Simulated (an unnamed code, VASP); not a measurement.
# TiPd (Pd-Ti stack, (100) layers): VASP beside the unnamed code, part 2 of 2

Wanted: the spread between two codes on one cell, functional and k mesh. Of the first pair: The structure shown is the start of the unnamed-code relaxation below; VASP solves that cell, so the two are compared at the walk's first step.

VASP 6.6.1 and the unnamed code.

So far. Step 3 (VASP: single point, LDA, start cell, pair 1): The run ends at a pressure of -3.86 GPa, with forces up to 2.0 eV/Å.

## (6) VASP: single point, LDA, relaxed cell, pair 2

Level of this step: LDA; plane waves and PAW (Pd, Ti_sv) (VASP).

The same cell, functional (in two slightly different forms), mesh and smearing now go to VASP, with its own data sets.

INCAR

```
SYSTEM = TiPd
PREC = Accurate
ENCUT = 400
EDIFF = 1E-06
NELM = 120
ISMEAR = 0
SIGMA = 0.1
LREAL = .FALSE.
ALGO = Normal
GGA = CA
NBANDS = 17
LASPH = .TRUE.
LORBIT = 11
LWAVE = .FALSE.
LCHARG = .FALSE.
ISIF = 2
LDIPOL = .TRUE.
IDIPOL = 3
DIPOL = 0.5 0.5 0.234
LVHAR = .TRUE.
GGA_COMPAT = .FALSE.
NELMDL = -8
KPAR = 2
```

POSCAR

```
TiPd
1.0
    2.6325938374      0.0000000000      0.0000000000
    0.0000000000      2.6325938374      0.0000000000
    0.0000000000      0.0000000000     27.9332573082
Pd Ti
1 1
Direct
    0.0000000000      0.0000000000      0.2002405277
    0.5000000000      0.5000000000      0.2675398624
```

KPOINTS

```
Automatic mesh
0
Gamma
6 6 1
0 0 0
```

The projector-augmented-wave data sets are Pd and Ti_sv (LDA family, release 64).

Run with:

```bash
> mpirun -np 2 vasp_std
```

Numbers of over 12 decimals in the logs are rounded to 6 here.

What it wrote:

```text
[... set-up lines as in an earlier step ...]
 entering main loop
       N       E                     dE             d eps       ncg     rms          rms(c)
DAV:   1     0.130278783129E+03    0.13028E+03   -0.96745E+03   420   0.862E+02
DAV:   2    -0.172664736890E+01   -0.13201E+03   -0.12870E+03   475   0.247E+02
DAV:   3    -0.150718917477E+02   -0.13345E+02   -0.13107E+02   609   0.666E+01
DAV:   4    -0.155416048220E+02   -0.46971E+00   -0.46885E+00   392   0.122E+01
[...]
DAV:  26    -0.139110771308E+02   -0.23418E-05   -0.96734E-08   283   0.104E-03    0.183E-04
DAV:  27    -0.139110783946E+02   -0.12638E-05   -0.39791E-08   240   0.554E-04    0.617E-05
DAV:  28    -0.139110787663E+02   -0.37165E-06   -0.10969E-08   196   0.297E-04
   1 F= -.13911079E+02 E0= -.13902950E+02  d E =-.162579E-01
```

Hardware: 2 MPI ranks of Intel Xeon Platinum 8488C (Sapphire Rapids), shared host.

From OUTCAR (step 6):

```text
  Total       -0.0778500     -0.0778500     -0.0640627      0.0000000      0.0000000     -0.0000000
  in kB       -0.6442874     -0.6442874     -0.5301837      0.0000000      0.0000000     -0.0000000
  external PRESSURE =      -0.6062528 kB  Pullay stress =       0.0000000 kB

 POSITION                                       TOTAL-FORCE (eV/Angst)
 -----------------------------------------------------------------------------------
      0.00000      0.00000      5.59337         0.000000      0.000000     -0.045854
      1.31630      1.31630      7.47326         0.000000     -0.000000      0.045854
 -----------------------------------------------------------------------------------
    total drift:                                0.000000      0.000000      0.000845

  FREE ENERGIE OF THE ION-ELECTRON SYSTEM (eV)
  ---------------------------------------------------
  free  energy   TOTEN  =       -13.9110787663 eV

  energy  without entropy=      -13.8948208325  energy(sigma->0) =      -13.90294980

[... 1 part as in an earlier step ...]

[... 2 further parts left out ...]
[key lines of the parts left out:]
E-fermi :  -2.4506
```

The run ends at a pressure of -0.06 GPa, with forces up to 0.046 eV/Å.

## (7) Comparison

What differs besides the data sets and the points named for the pairs above, as far as they apply: the data sets hold 30 valence electrons in the unnamed code (on its PAW soft_1 files) and 22 in VASP. Total energies have different zeros and are not compared.

Forces (eV/Å; atoms numbered as in POSCAR):

| atom | unnamed code x, y, z | VASP x, y, z |
| --- | --- | --- |
| Pd1 | 0.000, 0.000, -0.001 | 0.000, 0.000, -0.046 |
| Ti2 | 0.000, 0.000, 0.001 | 0.000, 0.000, 0.046 |

The forces differ by 26 meV/Å r.m.s., where the r.m.s. force is 0.001 eV/Å in the unnamed code and 0.026 eV/Å in VASP: the atoms lie near their places of rest in the unnamed code, so a percentage would say little (all taken over all components). Where the cell holds vacuum, a pressure given here is an average over it and none of the material.

## (8) What the set-up changes

Further runs change the set-up of one program: the unnamed code's method, potentials or start, or VASP's data sets, cutoff or form of LDA. The table gives that difference for each run.

| run | r.m.s. force difference (meV/Å) |
| --- | --- |
| as above | 26 |
| VASP with the data sets Pd_sv_GW and Ti_sv and a cutoff of 470 eV | 21 |

## (9) the unnamed code: relaxation, LDA

The two programs are compared at the cell with which this relaxation starts, whose forces are those of its first step.

The structure compared here is the start of the unnamed-code relaxation; VASP solves that cell, so the two are compared at the walk's first step.

input.yaml

```yaml
crystal:
  lattice:
    - [2.6325938374, 0.0, 0.0]
    - [0.0, 2.6325938374, 0.0]
    - [0.0, 0.0, 27.9332573082]
  atoms:
    - { symbol: Pd, position: [0.0, 0.0, 0.2002405277] }
    - { symbol: Ti, position: [0.5, 0.5, 0.2675398624] }
  periodic: [true, true, false]
kpoints:
  mp_grid: { grid: [12, 12, 1] }
hamiltonian:
  xc: lda
  pseudopotentials: { kind: paw, paw: { folder: soft_1 }, xc_functional: pbe }
scf:
  occupations: { method: gaussian, width: 0.1 }
output:
  forces: true
  stress: true
  eigenvalues: true
relax:
  adjacent_minimum: "off"
  f_tol: 0.005
  max_steps: 80
  cell: { stress_2d_tol: 0.02 }
```

Run with:

```bash
> dft run input.yaml --threads 4 --pin off --max-ram 12288MiB --backend cpu --events-out ev --progress --plain --runs-dir out
```

What it wrote:

```text
[...]
Crystal: 2 atoms, lattice volume = 193.593 Å³
Basis set: ecut = 420 eV, 3817 PW (Γ)
Bands: 19, of which v1, the nominal top of the filled ones, is band 15 counted from 1 (14 counted from 0)
Symmetry: 8 space group operations
[...]
k-points: 28 of 144
[...]
k-point 27: bands = [... 11 lower, -8.2648, -5.0058, -4.2493, -4.0399, -4.0399, -2.2050, 0.1445, 1.1477]
--- Relaxed structure (3 steps of the walk, 3 accepted, 1 SCFs on fresh bases) ---
[...]
cell:  # Å, volume = 194.0014 Å³
    - [2.635370, 0, 0]
    - [0, 2.635370, 0.0]
    - [0, 0.0, 27.9332573082]
  atoms:
    - { symbol: Pd, position: [0, 0, 0.200094] }
    - { symbol: Ti, position: [0.5, 0.5, 0.267686] }
[key lines of the parts left out:]
SCF converged after 8 iterations
Free energy (F): -9293.758145 eV
Fermi energy:    -4.754555 eV
P = ½ c Tr σ = 0.0007 N/m
```

Elapsed: 16 s, on 4 threads of Arm Neoverse V1, shared host; peak memory 0.48 GiB.

## (10) VASP: single point, LDA, start cell, pair 3

The same cell, functional (in two slightly different forms), mesh and smearing now go to VASP, with its own data sets.

INCAR is that of step 6.

POSCAR

```
TiPd
1.0
    2.6325940000      0.0000000000      0.0000000000
    0.0000000000      2.6325940000      0.0000000000
    0.0000000000      0.0000000000     27.9332570000
Pd Ti
1 1
Direct
    0.0000000000      0.0000000000      0.2002405233
    0.5000000000      0.5000000000      0.2675398719
```

KPOINTS

```
Automatic mesh
0
Gamma
12 12 1
0 0 0
```

Run with:

```bash
> mpirun -np 2 vasp_std
```

What it wrote:

```text
[... set-up lines as in an earlier step ...]
 entering main loop
       N       E                     dE             d eps       ncg     rms          rms(c)
DAV:   1     0.126789964172E+03    0.12679E+03   -0.97104E+03  1176   0.863E+02
DAV:   2    -0.271015520136E+01   -0.12950E+03   -0.12641E+03  1338   0.244E+02
DAV:   3    -0.151257244929E+02   -0.12416E+02   -0.12244E+02  1705   0.656E+01
DAV:   4    -0.155444308210E+02   -0.41871E+00   -0.41782E+00  1123   0.115E+01
[...]
DAV:  26    -0.138568869560E+02   -0.41117E-05   -0.21938E-07   808   0.189E-03    0.431E-04
DAV:  27    -0.138568885756E+02   -0.16195E-05   -0.50122E-08   729   0.103E-03    0.215E-04
DAV:  28    -0.138568892123E+02   -0.63672E-06   -0.25187E-08   672   0.597E-04
   1 F= -.13856889E+02 E0= -.13849475E+02  d E =-.148284E-01
```

OUTCAR, selected parts (step 10):

```text
  Total        0.0720350      0.0720350      0.0763537      0.0000000      0.0000000      0.0000000
  in kB        0.5961630      0.5961630      0.6319043      0.0000000      0.0000000      0.0000000
  external PRESSURE =       0.6080768 kB  Pullay stress =       0.0000000 kB

 POSITION                                       TOTAL-FORCE (eV/Angst)
 -----------------------------------------------------------------------------------
      0.00000      0.00000      5.59337         0.000000      0.000000     -0.122129
      1.31630      1.31630      7.47326         0.000000     -0.000000      0.122129
 -----------------------------------------------------------------------------------
    total drift:                                0.000000      0.000000      0.000878

  FREE ENERGIE OF THE ION-ELECTRON SYSTEM (eV)
  ---------------------------------------------------
  free  energy   TOTEN  =       -13.8568892123 eV

  energy  without entropy=      -13.8420607905  energy(sigma->0) =      -13.84947500

[... 3 further parts left out ...]
[key lines of the parts left out:]
E-fermi :  -2.4481
```

The run ends at a pressure of 0.06 GPa, with forces up to 0.12 eV/Å.

## (11) Side by side

What differs besides the data sets and the points named for the pairs above, as far as they apply: the data sets hold 30 valence electrons in the unnamed code (on its PAW soft_1 files) and 22 in VASP. Total energies have different zeros and are not compared.

Forces (eV/Å; atoms numbered as in POSCAR):

| atom | unnamed code x, y, z | VASP x, y, z |
| --- | --- | --- |
| Pd1 | 0.000, 0.000, -0.077 | 0.000, 0.000, -0.122 |
| Ti2 | 0.000, 0.000, 0.077 | 0.000, 0.000, 0.122 |

The forces differ by 26 meV/Å r.m.s., which is 36.7 % of the r.m.s. force of 0.071 eV/Å (both taken over all components). Where the cell holds vacuum, a pressure given here is an average over it and none of the material.

## (12) Outcome

```json
{"r.m.s. force difference (single point, LDA, start cell, pair 1)": "0.84 % of the r.m.s. force", "r.m.s. force difference (single point, LDA, relaxed cell, pair 2)": "26 meV/Å", "r.m.s. force difference (single point, LDA, start cell, pair 3)": "26 meV/Å"}
```

The r.m.s. force difference is 26 meV/Å (single point, LDA, start cell, pair 3), beyond the 12 meV/Å picked in this series as the mark of a large difference. The data sets hold unlike numbers of valence electrons (30 in the unnamed code and 22 in VASP), so part of the differences may come from the potentials. For single point, LDA, relaxed cell, pair 2, no further run moves any of the tabulated differences by more than a quarter of its size. What causes the difference of the single point, LDA, start cell, pair 3 pair stays open here. 4 further pairs of this series are not shown here. How closely two codes agree says nothing of how well the functional describes the real material.

[Lines on the potential files, build, host, timing and source positions are cut from VASP's logs without a mark.]

[Logs are printed without paths, hosts, clocks, repeated set-up lines and the standing remarks that a program may print on its own settings, such as how far it seeks lower states.]

[Hosts, paths, dates, database ids (printed as entryN), source tags and the programs' standing remarks are cut or masked in the printed files.]

[VASP runs that did not converge can be left out without a line of their own.]
